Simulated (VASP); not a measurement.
# Si3As (Fm-3m) in VASP: a series of runs

Runs on Si3As. Level: PBE. Tasks: single point, relaxation of cell and atoms.

All numbers are computed with VASP 6.6.1; they aren't measurements. Logs are shortened: lines on timing, memory, paths and dates and some standing lists are left out, and cuts for length are marked.

### Step 1. The cell of the first run

The structure is cubic, space group Fm-3m (No. 225). The conventional cell has a = 6.363 Å, b = 6.363 Å, c = 6.363 Å, α = 90.00°, β = 90.00°, γ = 90.00°. Si (site symmetry -43m) has 10 Si at 2.76 to 3.18 Å and 4 As at 2.76 Å within 3.6 Å. Within 3.6 Å of Si (site symmetry m-3m) lie 8 Si at 2.76 Å and 6 As at 3.18 Å. As (site symmetry m-3m) has 14 Si at 2.76 to 3.18 Å within 3.6 Å.

The cell was generated, and may not be a known phase.

### Step 2. Single point, PBE

INCAR

```
SYSTEM = Si3As
ALGO     = Normal         ! electronic algorithm
EDIFF    = 1E-7           ! SCF threshold, eV
ENCUT    = 520            ! plane-wave cutoff, eV
GGA      = PE             ! functional
ISIF     = 2              ! what is computed and relaxed
ISMEAR   = 0              ! smearing method
LASPH    = .TRUE.         ! aspherical terms in the spheres
LCHARG   = .FALSE.        ! write CHGCAR
LREAL    = .FALSE.        ! projectors in reciprocal space
LWAVE    = .FALSE.        ! write WAVECAR
NBANDS   = 16             ! bands
NELM     = 80             ! most SCF steps
PREC     = Accurate       ! precision mode
SIGMA    = 0.1            ! smearing width, eV
```

KPOINTS

```
k-points
0
G
  6 6 6
  0 0 0
```

POSCAR

```
Si3As
1.0
    0.0000000000      3.1815911343      3.1815911343
    3.1815911343      0.0000000000      3.1815911343
    3.1815911343      3.1815911343      0.0000000000
Si As
3 1
Direct
    0.2500000000      0.2500000000      0.2500000000
    0.5000000000      0.5000000000      0.5000000000
    0.7500000000      0.7500000000      0.7500000000
    0.0000000000      0.0000000000      0.0000000000
```

Potentials or basis: VASP PAW PBE potentials, release 64 (Si, As).

Started as:

```bash
$ cat potpaw_PBE.64/Si/POTCAR potpaw_PBE.64/As/POTCAR > POTCAR
$ mpirun -np 1 vasp_std > vasp.out
```

OUTCAR:

```text
SYSTEM = Si3As
   EDIFF = 1E-7
   ENCUT = 520
   GGA = PE
   ISIF = 2
   ISMEAR = 0
   LASPH = .TRUE.
   LREAL = .FALSE.
   NELM = 80
   PREC = Accurate

 ion  position               nearest neighbor table
   1  0.250  0.250  0.250-   4 2.76   4 2.76   4 2.76   2 2.76   4 2.76   2 2.76   2 2.76   2 2.76

   2  0.500  0.500  0.500-   1 2.76   1 2.76   1 2.76   1 2.76   3 2.76   3 2.76   3 2.76   3 2.76

   3  0.750  0.750  0.750-   2 2.76   2 2.76   2 2.76   2 2.76   4 2.76   4 2.76   4 2.76   4 2.76

   4  0.000  0.000  0.000-   3 2.76   3 2.76   3 2.76   1 2.76   3 2.76   1 2.76   1 2.76   1 2.76

  LATTYP: Found a face centered cubic cell.
 ALAT       =     6.3631822686

  Lattice vectors:

 A1 = (   0.0000000000,   3.1815911343,   3.1815911343)
 A2 = (   3.1815911343,   0.0000000000,   3.1815911343)
 A3 = (   3.1815911343,   3.1815911343,   0.0000000000)

Analysis of symmetry for initial positions (statically):
=====================================================================
 Subroutine PRICEL returns:
 Original cell was already a primitive cell.

 Routine SETGRP: Setting up the symmetry group for a
 face centered cubic supercell.

 Subroutine GETGRP returns: Found 48 space group operations
 (whereof 48 operations were pure point group operations)
 out of a pool of 48 trial point group operations.

The static configuration has the point symmetry O_h .

Analysis of symmetry for dynamics (positions and initial velocities):
=====================================================================
 Subroutine PRICEL returns:
 Original cell was already a primitive cell.

 Routine SETGRP: Setting up the symmetry group for a
 face centered cubic supercell.

 Subroutine GETGRP returns: Found 48 space group operations
 (whereof 48 operations were pure point group operations)
 out of a pool of 48 trial point group operations.

The dynamic configuration has the point symmetry O_h .

 Subroutine INISYM returns: Found 48 space group operations
 (whereof 48 operations are pure point group operations),
 and found     1 'primitive' translations

----------------------------------------------------------------------------------------

                                     Primitive cell

  volume of cell :      64.4115

  direct lattice vectors                    reciprocal lattice vectors
     0.000000000  3.181591134  3.181591134    -0.157154071  0.157154071  0.157154071
     3.181591134  0.000000000  3.181591134     0.157154071 -0.157154071  0.157154071
     3.181591134  3.181591134  0.000000000     0.157154071  0.157154071 -0.157154071

  length of vectors
     4.499449332  4.499449332  4.499449332     0.272198836  0.272198836  0.272198836

  position of ions in fractional coordinates (direct lattice)
     0.250000000  0.250000000  0.250000000
     0.500000000  0.500000000  0.500000000
     0.750000000  0.750000000  0.750000000
     0.000000000  0.000000000  0.000000000

  ion indices of the primitive-cell ions
   primitive index   ion index
                 1           1
                 2           2
                 3           3
                 4           4

----------------------------------------------------------------------------------------

 KPOINTS: k-points

Automatic generation of k-mesh.
 Grid dimensions read from file:
 generate k-points for:    6    6    6

 Generating k-lattice:

  Cartesian coordinates                     Fractional coordinates (reciprocal lattice)
    -0.026192345  0.026192345  0.026192345     0.166666667  0.000000000  0.000000000
     0.026192345 -0.026192345  0.026192345     0.000000000  0.166666667  0.000000000
     0.026192345  0.026192345 -0.026192345     0.000000000  0.000000000  0.166666667

  Length of vectors
     0.045366473  0.045366473  0.045366473

  Shift w.r.t. Gamma in fractional coordinates (k-lattice)
     0.000000000  0.000000000  0.000000000

 Subroutine IBZKPT returns following result:
 ===========================================

 Found     16 irreducible k-points:

 Following reciprocal coordinates:
            Coordinates               Weight
  0.000000  0.000000  0.000000      1.000000
  0.166667  0.000000  0.000000      8.000000
  0.333333  0.000000  0.000000      8.000000
  0.500000  0.000000  0.000000      4.000000
  0.166667  0.166667  0.000000      6.000000
  0.333333  0.166667  0.000000     24.000000
[... 8 lines left out ...]
 -0.333333  0.333333  0.166667     24.000000
 -0.333333  0.500000  0.166667     12.000000
   k-points           NKPTS =     16   k-points in BZ     NKDIM =     16   number of bands    NBANDS=     16
   number of dos      NEDOS =    301   number of ions     NIONS =      4
   total plane-waves  NPLWV =  46656
   dimension x,y,z NGX =    36 NGY =   36 NGZ =   36
   dimension x,y,z NGXF=    72 NGYF=   72 NGZF=   72
   ions per type =               3   1
   NGX,Y,Z   is equivalent  to a cutoff of  13.30, 13.30, 13.30 a.u.
   NGXF,Y,Z  is equivalent  to a cutoff of  26.60, 26.60, 26.60 a.u.
 SYSTEM =  Si3As
   PREC   = accura    normal or accurate (medium, high low for compatibility)
   ISTART =      0    job   : 0-new  1-cont  2-samecut
   ICHARG =      2    charge: 1-file 2-atom 10-const
   ISPIN  =      1    spin polarized calculation?
   LNONCOLLINEAR =      F non collinear calculations
   LSORBIT =      F    spin-orbit coupling
   LASPH  =      T    aspherical Exc in radial PAW
   ENCUT  =  520.0 eV  38.22 Ry    6.18 a.u.   8.37  8.37  8.37*2*pi/ulx,y,z
   NELM   =     80;   NELMIN=  2; NELMDL= -5     # of ELM steps
   EDIFF  = 0.1E-06   stopping-criterion for ELM
   LREAL  =      F    real-space projection
   EDIFFG = 0.1E-05   stopping-criterion for IOM
   NSW    =      0    number of steps for IOM
   IBRION =     -1    ionic relax: 0-MD 1-quasi-New 2-CG
   NFREE  =      0    steps in history (QN), initial steepest desc. (CG)
   ISIF   =      2    stress and relaxation
   ISYM   =      2    0-nonsym 1-usesym 2-fastsym
   POTIM  = 0.5000    time-step for ionic-motion
   TEBEG  =    0.0;   TEEND  =   0.0 temperature during run
   PSTRESS=    0.0 pullay stress
   NELECT =      17.0000    total number of electrons
   NUPDOWN=      -1.0000    fix difference up-down
   EMIN   =  10.00;   EMAX   =-10.00  energy-range for DOS
   EFERMI =   0.00;   METHOD = LEGACY
   ISMEAR =     0;   SIGMA  =   0.10  broadening in eV -4-tet -1-fermi 0-gaus
   EFERMI_NEDOS =   21; number of points for ismear=-14 and -15
   IALGO  =     38    algorithm
   IMIX   =      4    mixing-type and parameters
     AMIX     =   0.40;   BMIX     =  1.00
     AMIX_MAG =   1.60;   BMIX_MAG =  1.00
  volume/ion in A,a.u.               =      16.10       108.67
  Fermi-wavevector in a.u.,A,eV,Ry     =   1.050115  1.984429 15.003703  1.102741
  Thomas-Fermi vector in A             =   2.185105
   LORBIT       =      0    0 simple, 1 ext, 2 COOP (PROOUT), +10 PAW based schemes
   GGA     = PE    functional components
   LHFCALC =     F    Hartree Fock is set to
   AEXX    =    0.0000 exact exchange contribution
   IVDW    =     0    specifies the selected vdW correction
   LEPSILON=     F    determine dielectric tensor
   LRPA    =     F    only Hartree local field effects (RPA)
 non-spin polarized calculation
 Gauss-broadening in eV      SIGMA  =   0.10
  energy-cutoff  :      520.00
  volume of cell :       64.41
 maximum number of plane-waves:      1759
 NGX is ok and might be reduce to    36

 number of electron      17.0000000 magnetization

 Free energy of the ion-electron system (eV)
  ---------------------------------------------------
  ext. energy  EPLUGINS =         0.00000000
  ---------------------------------------------------
  free energy    TOTEN  =       -18.78737719 eV

  energy without entropy =      -18.77870246  energy(sigma->0) =      -18.78303983

 E-fermi :   8.7061     XC(G=0): -10.9572

 val. band max:        8.6710087673   @ k =   0.1667   0.1667   0.0000
 cond. band min:       8.7308470682   @ k =  -0.3333   0.1667   0.0000
 fundamental gap:      0.0598383010
 Fermi energy:         8.7060971959

 k-point     1 :       0.0000    0.0000    0.0000
  band No.  band energies     occupation
      1      -5.8699      2.00000
      2       1.9601      2.00000
      3       4.6497      2.00000
      4       5.2477      2.00000
      5       5.2477      2.00000
      6       5.2477      2.00000
[... 8 lines left out ...]
     15      11.4293      0.00000
     16      18.1722      0.00000

 k-point     2 :       0.1667    0.0000    0.0000
  band No.  band energies     occupation
      1      -5.5926      2.00000
      2       1.0031      2.00000
      3       3.2216      2.00000
      4       4.7193      2.00000
      5       4.7193      2.00000
      6       5.6434      2.00000
[... 8 lines left out ...]
     15      12.8272      0.00000
     16      16.0207      0.00000

 k-point     3 :       0.3333    0.0000    0.0000
  band No.  band energies     occupation
      1      -4.8010      2.00000
      2      -1.0094      2.00000
      3       2.5151      2.00000
      4       4.3824      2.00000
      5       4.3824      2.00000
      6       4.6017      2.00000
[... 8 lines left out ...]
     15      14.5417      0.00000
     16      14.5417      0.00000

 k-point     4 :       0.5000    0.0000    0.0000
  band No.  band energies     occupation
      1      -4.0073      2.00000
      2      -2.2979      2.00000
      3       2.3783      2.00000
      4       4.1288      2.00000
      5       4.3657      2.00000
      6       4.3657      2.00000
[... 8 lines left out ...]
     15      15.1141      0.00000
     16      15.9507      0.00000
[... 172 lines left out ...]
 k-point    14 :       0.5000    0.3333    0.1667
  band No.  band energies     occupation
      1      -4.1434      2.00000
      2      -0.8177      2.00000
      3       0.4743      2.00000
      4       1.4470      2.00000
      5       4.5404      2.00000
      6       5.1015      2.00000
[... 8 lines left out ...]
     15      14.1298      0.00000
     16      15.4823      0.00000

 k-point    15 :      -0.3333    0.3333    0.1667
  band No.  band energies     occupation
      1      -3.4841      2.00000
      2      -1.5072      2.00000
      3       0.0099      2.00000
      4       0.8465      2.00000
      5       5.0176      2.00000
      6       5.0436      2.00000
[... 8 lines left out ...]
     15      15.2009      0.00000
     16      15.5090      0.00000

 k-point    16 :      -0.3333    0.5000    0.1667
  band No.  band energies     occupation
      1      -3.2602      2.00000
      2      -1.1007      2.00000
      3      -0.2279      2.00000
      4       0.0833      2.00000
      5       4.1654      2.00000
      6       4.7449      2.00000
[... 8 lines left out ...]
     15      14.5639      0.00000
     16      14.7109      0.00000

------------------------ aborting loop because EDIFF is reached ----------------------------------------

  FORCE on cell =-STRESS in cart. coord.  units (eV):
  Direction    XX          YY          ZZ          XY          YZ          ZX
  --------------------------------------------------------------------------------------
  -------------------------------------------------------------------------------------
  Total        0.0215540      0.0215540      0.0215540     -0.0000000     -0.0000000      0.0000000
  in kB        0.5361360      0.5361360      0.5361360     -0.0000000     -0.0000000      0.0000000
  external PRESSURE =       0.5361360 kB  Pullay stress =       0.0000000 kB

 VOLUME and BASIS-vectors are now :
 -----------------------------------------------------------------------------
  energy-cutoff  :      520.00
  volume of cell :       64.41
      direct lattice vectors                 reciprocal lattice vectors
     0.000000000  3.181591134  3.181591134    -0.157154071  0.157154071  0.157154071
     3.181591134  0.000000000  3.181591134     0.157154071 -0.157154071  0.157154071
     3.181591134  3.181591134  0.000000000     0.157154071  0.157154071 -0.157154071

 POSITION                                       TOTAL-FORCE (eV/Angst)
 -----------------------------------------------------------------------------------
      1.59080      1.59080      1.59080         0.000000      0.000000      0.000000
      3.18159      3.18159      3.18159        -0.000000      0.000000      0.000000
      4.77239      4.77239      4.77239        -0.000000     -0.000000     -0.000000
      0.00000      0.00000      0.00000        -0.000000      0.000000      0.000000
 -----------------------------------------------------------------------------------
    total drift:                                0.000000      0.000000      0.000000

  FREE ENERGIE OF THE ION-ELECTRON SYSTEM (eV)
  ---------------------------------------------------
  free  energy   TOTEN  =       -18.7873771921 eV

  energy  without entropy=      -18.7787024645  energy(sigma->0) =      -18.78303983
```

It took 12 s on 1 thread of AMD EPYC 9R45 (Zen 5), shared host; peak memory 0.17 GiB.

What came out:

- Free energy: -18.7874 eV
- Pressure: 0.1 GPa
- Band gap on the k mesh: zero (an odd number of electrons rules out a gap without spin polarisation)

Caveat: an odd number of electrons without spin polarisation forces a metal; a magnetic or distorted state may lie lower.

### Step 3. Relaxation of cell and atoms, PBE

INCAR

```
PREC = Accurate
ENCUT = 600
EDIFF = 1E-6
ISMEAR = 0
SIGMA = 0.1
LREAL = False
LASPH = True
NELM = 100
ALGO = Normal
ISIF = 3
LWAVE = False
LCHARG = False
GGA = PE
IBRION = 2
NSW = 100
EDIFFG = -0.01
```

KPOINTS

```
regular mesh
0
Gamma
  12 12 12
```

POSCAR is that of step 2.

Potentials or basis: VASP PAW PBE potentials, release 64 (Si, As).

Started as:

```bash
$ cat potpaw_PBE.64/Si/POTCAR potpaw_PBE.64/As/POTCAR > POTCAR
$ mpirun -np 1 vasp_std > vasp.out
```

It took 62 s on 1 thread of AMD EPYC 9R45 (Zen 5), shared host; peak memory 0.22 GiB.

The run converged. Its results:

- Free energy: -18.6938 eV
- Relaxed volume: 15.88 Å³/atom
- Relaxed cell: a = 4.479 Å, b = 4.479 Å, c = 4.479 Å, α = 60.00°, β = 60.00°, γ = 60.00°
- Space group after relaxing (to 0.1 Å): Fm-3m (No. 225)
- Energy gained by relaxing: 0.8 meV/atom
- Ionic steps: 3
- Pressure after relaxing: 0.0 GPa

Step by step:
| step | energy change (eV) | largest force (eV/Å) | pressure (GPa) | volume (Å³) |
| --- | --- | --- | --- | --- |
| 1 | 0.0000 | 0.0000 | -1.11 | 64.41 |
| 2 | -0.0030 | 0.0000 | 0.19 | 63.38 |
| 3 | -0.0031 | 0.0000 | 0.00 | 63.52 |

Final structure:
```yaml
crystal:
  lattice:
    - [0.00000, 3.16692, 3.16692]
    - [3.16692, 0.00000, 3.16692]
    - [3.16692, 3.16692, 0.00000]
  atoms:
    - { symbol: Si, position: [0.25000, 0.25000, 0.25000] }
    - { symbol: Si, position: [0.50000, 0.50000, 0.50000] }
    - { symbol: Si, position: [0.75000, 0.75000, 0.75000] }
    - { symbol: As, position: [0.00000, 0.00000, 0.00000] }
```

Levels at points of the mesh, in eV from the Fermi level:
```
           k point  band 6  band 7  band 8  band 9  band 10  band 11  band 12
(0.00, 0.00, 0.00)   -3.53   -2.65   -2.65   -2.65    -0.99    -0.99    -0.99
(0.50, 0.00, 0.00)   -4.42   -3.56   -3.56    1.24     1.48     2.62     2.62
(0.50, 0.50, 0.00)   -6.61    1.75    1.75    2.69     2.69     2.87     2.95
```

Caveat: the highest band isn't always empty, so the run may have too few bands.

### Step 4. Single point, PBE

This run uses another cell than the first one, of 15.49 Å³/atom.

INCAR

```
  ALGO = Normal
  EDIFF = 1E-6
  ENCUT = 520
  GGA = PE
  ISIF = 2
  ISMEAR = 0
  LASPH = True
  LCHARG = False
  LREAL = False
  LWAVE = False
  NBANDS = 16
  NELM = 80
  PREC = Accurate
  SIGMA = 0.1
```

KPOINTS

```
k-points
0
Gamma
  4 4 4
```

POSCAR

```
Si3As
1.0
    0.0000000000      3.1408403266      3.1408403266
    3.1408403266      0.0000000000      3.1408403266
    3.1408403266      3.1408403266      0.0000000000
Si As
3 1
Direct
    0.2500000000      0.2500000000      0.2500000000
    0.5000000000      0.5000000000      0.5000000000
    0.7500000000      0.7500000000      0.7500000000
    0.0000000000      0.0000000000      0.0000000000
```

Started as:

```bash
$ cat potpaw_PBE.64/Si/POTCAR potpaw_PBE.64/As/POTCAR > POTCAR
$ mpirun -np 1 vasp_std > vasp.out
```

It took 15 s on 1 thread of Oxide Virtual Turin-like, shared host; peak memory 0.16 GiB.

The run converged. Its results:

```
Free energy            : -19.0745 eV
Pressure               : 0.3 GPa
Band gap on the k mesh : zero (an odd number of electrons rules out a gap without spin polarisation)
```

Levels at points of the mesh, in eV from the Fermi level:
```csv
k point,band 6,band 7,band 8,band 9,band 10,band 11
"(0.00, 0.00, 0.00)",-3.25,-2.37,-2.37,-2.37,-0.65,-0.65
"(0.50, 0.00, 0.00)",-4.14,-3.30,-3.30,1.74,1.95,3.01
"(0.50, 0.50, 0.00)",-6.39,2.16,2.16,3.12,3.12,3.43
```

Caveat: the k points lie up to 0.43 Å⁻¹ apart, too coarse for converged energies and pressures of a metal; an odd number of electrons without spin polarisation forces a metal; a magnetic or distorted state may lie lower.

### Step 5. Single point, PBE

This run uses another cell than the first one, of 20.71 Å³/atom.

INCAR

```
SYSTEM = Si3As
ALGO = Normal ; EDIFF = 1E-6
ENCUT = 520 ; GGA = PE
ISIF = 2 ; ISMEAR = 0
LASPH = .True. ; LCHARG = .True.
LELF = .True. ; LREAL = .False.
LVHAR = .True. ; LWAVE = .False.
NBANDS = 16 ; NELM = 60
PREC = Accurate ; SIGMA = 0.1
```

KPOINTS

```
k-points
0
Gamma
  4 4 4
  0 0 0
```

POSCAR

```
Si3As
1.0
    0.0000000000      3.4597717600      3.4597717600
    3.4597717600      0.0000000000      3.4597717600
    3.4597717600      3.4597717600      0.0000000000
Si As
3 1
Direct
    0.2500000000      0.2500000000      0.2500000000
    0.5000000000      0.5000000000      0.5000000000
    0.7500000000      0.7500000000      0.7500000000
    0.0000000000      0.0000000000      0.0000000000
```

Started as:

```bash
$ cat potpaw_PBE.64/Si/POTCAR potpaw_PBE.64/As/POTCAR > POTCAR
$ mpirun -np 1 vasp_std > vasp.out
```

Wall time 15 s (1 thread of Oxide Virtual Turin-like, shared host); peak memory 0.17 GiB.

Results (log left out):

- Free energy: -17.8298 eV
- Pressure: -14.8 GPa
- Band gap on the k mesh: zero (an odd number of electrons rules out a gap without spin polarisation)

Levels at points of the mesh, in eV from the Fermi level:
| k point | band 5 | band 6 | band 7 | band 8 | band 9 | band 10 | band 11 | band 12 |
| --- | --- | --- | --- | --- | --- | --- | --- | --- |
| (0.00, 0.00, 0.00) | -2.45 | -2.45 | -2.45 | -1.70 | -1.70 | -1.70 | -0.68 | -0.68 |
| (0.50, 0.00, 0.00) | -3.18 | -3.18 | -2.51 | -2.51 | 0.37 | 0.60 | 2.49 | 2.49 |
| (0.50, 0.50, 0.00) | -4.97 | -4.97 | 1.47 | 1.47 | 1.55 | 1.58 | 2.31 | 2.31 |

Caveat: the k points lie up to 0.39 Å⁻¹ apart, too coarse for converged energies and pressures of a metal; an odd number of electrons without spin polarisation forces a metal; a magnetic or distorted state may lie lower.

[end of part 1 of 2]

The gap in the log of VASP goes by the Fermi energy; the results here count the filled bands.

A closer look at the VASP input:

There is a warning in the output of one of the VASP runs behind these results (Si3As, PBE, 12×12×12 mesh):

```
Your highest band is occupied at some k-points! Unless you are
performing a calculation for an insulator or semiconductor, without
unoccupied bands, you have included TOO FEW BANDS!! Please increase
the parameter NBANDS in file INCAR to ensure that the highest band
is unoccupied at all k-points. It is always recommended to include
a few unoccupied bands to accelerate the convergence of
molecular-dynamics runs (even for insulators or semiconductors),
since the presence of unoccupied bands improves wavefunction
prediction and helps to suppress 'band-crossings'.
```

With 12 bands the highest one wasn't always empty. A run without an empty band can't tell whether further states should be occupied, and if they should, its results are off.

So the calculation was run again with this line in the INCAR, all else as before:

```
NBANDS = 18
```

The warning no longer appears.

|  | first run | second run |
| --- | --- | --- |
| energy per atom, σ → 0 (eV) | -4.6716 | -4.6718 |
| relaxed volume per atom (Å³) | 15.88 | 15.89 |
| relaxed length of the first cell vector (Å) | 4.479 | 4.479 |

Here the values hardly move, which could only be known by checking.

Both runs used VASP 6.6.1, the later one in a build with local bug fixes. The second took 100 s on one core of an Intel Xeon Platinum 8375C, on a shared host.
